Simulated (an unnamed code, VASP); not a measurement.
# One calculation of Eu3Si, two programs

The input INCAR:

```
PREC = Accurate
ENCUT = 520
EDIFF = 1E-6
ISMEAR = 0
SIGMA = 0.05
LREAL = F
LASPH = T
NELM = 150
ALGO = Normal
ISIF = 2
LWAVE = F
LCHARG = F
ISPIN = 2
MAGMOM = 7.8 7.8 7.8 -0.19
LORBIT = 11
LMAXMIX = 6
LDAU = T
LDAUTYPE = 2
LDAUL = 3 -1
LDAUU = 6 0
LDAUJ = 0 0
LDAUPRINT = 1
GGA = PE
NBANDS = 40
```

Contents of KPOINTS:

```
regular mesh
0
Gamma
  6 6 6
```

Contents of POSCAR:

```
Eu3Si
1.0
    4.9330373998      0.0000000000      0.0000000000
    0.0000000000      4.9330373998      0.0000000000
    0.0000000000      0.0000000000      4.9330373998
Eu Si
3 1
Direct
    0.0000000000      0.5000000000      0.5000000000
    0.5000000000      0.5000000000      0.0000000000
    0.5000000000      0.0000000000      0.5000000000
    0.0000000000      0.0000000000      0.0000000000
```

Input for the unnamed code:

```yaml
crystal:
  lattice:
    - [4.9330373998, 0.0, 0.0]
    - [0.0, 4.9330373998, 0.0]
    - [0.0, 0.0, 4.9330373998]
  atoms:
    - { symbol: Eu, position: [0.0, 0.5, 0.5], spin: 7.8 }
    - { symbol: Eu, position: [0.5, 0.5, 0.0], spin: 7.8 }
    - { symbol: Eu, position: [0.5, 0.0, 0.5], spin: 7.8 }
    - { symbol: Si, position: [0.0, 0.0, 0.0] }
basis:
  ecutwfc: 420
  ecutrho_ratio: 4
kpoints:
  mp_grid: { grid: [6, 6, 6] }
hamiltonian:
  xc: pbe
  hubbard:
    sites:
      - { species: Eu, l: f, u_eff: 6.0, starting_ns: start.occupation_matrices }
    ns_hold: { iters: 6 }
scf:
  occupations: { method: gaussian, width: 0.05 }
  lower_state_search: "off"
output:
  forces: true
  stress: true
  eigenvalues: true
  populations: true
  hubbard: { sites: [{ species: Eu, l: f }] }
magnetization:
  spin_polarized: true
```

Alike in both runs: task single point; functional PBE; k mesh 6 × 6 × 6; occupations gaussian, width 0.05 eV; collinear spin; Hubbard terms Eu f U = 6.0 eV.

|  | VASP | unnamed code |
| --- | --- | --- |
| version | VASP 6.6.1 | unnamed code |
| potentials or method | VASP PAW PBE potentials, release 64 (Eu, Si), cutoff 520 eV | scalar-relativistic, plane waves, PAW |
| valence electrons in the cell | 55 | 55 |

|  | VASP | unnamed code | unnamed code less VASP |
| --- | --- | --- | --- |
| gap on the k mesh at the Fermi level (eV) | none | none | - |
| pressure (GPa) | 1.1 | 1.2 | +0.08 |
| net moment per atom (μB) | 5.42 | 5.43 | +0.010 |
| size of the moment on the site where the two differ most (μB) | 6.80 | 7.09 | +0.282 |

Site moments also hang on the region over which each program counts them. The programs project onto different local orbitals, so the same U acts differently, and such runs can settle in different states. A gap of «none» marks a metal or a gap that the smearing closes. The unnamed code's warnings: filled band counts differ across k points.

Neither program's run includes spin-orbit coupling. Noted on VASP's run: too few bands were computed for a metal, which may touch its energy and stress.

Time and hardware:

- unnamed code: 19 s of wall time on 2 threads of an Arm Neoverse V2, started by `dft run input.yaml --threads 2 --pin off --max-ram 2662MiB --backend cpu --events-out ev --progress --plain --runs-dir out`.

Each time is that of a single run on a shared host, so it is rough. A time includes anything else that the run computed. The unnamed code was a development build. These times show the scale of the cost.

Checking the settings:

The output of the VASP run above holds a warning:

```
Your highest band is occupied at some k-points! Unless you are
performing a calculation for an insulator or semiconductor, without
unoccupied bands, you have included TOO FEW BANDS!! Please increase
the parameter NBANDS in file INCAR to ensure that the highest band
is unoccupied at all k-points. It is always recommended to include
a few unoccupied bands to accelerate the convergence of
molecular-dynamics runs (even for insulators or semiconductors),
since the presence of unoccupied bands improves wavefunction
prediction and helps to suppress 'band-crossings'.
```

With 40 bands the highest one wasn't always empty. A run without an empty band can't tell whether further states should be occupied, and if they should, its results are off.

The run was repeated with this line in the INCAR, and nothing else changed:

```
NBANDS = 56
```

The warning no longer appears.

|  | first run | second run |
| --- | --- | --- |
| pressure (GPa) | 1.14 | 1.18 |
| size of the cell's net moment (μB) | 21.70 | 21.70 |

Here the values hardly move, which could only be known by checking.

Both runs used VASP 6.6.1, the later one in a build with local bug fixes.
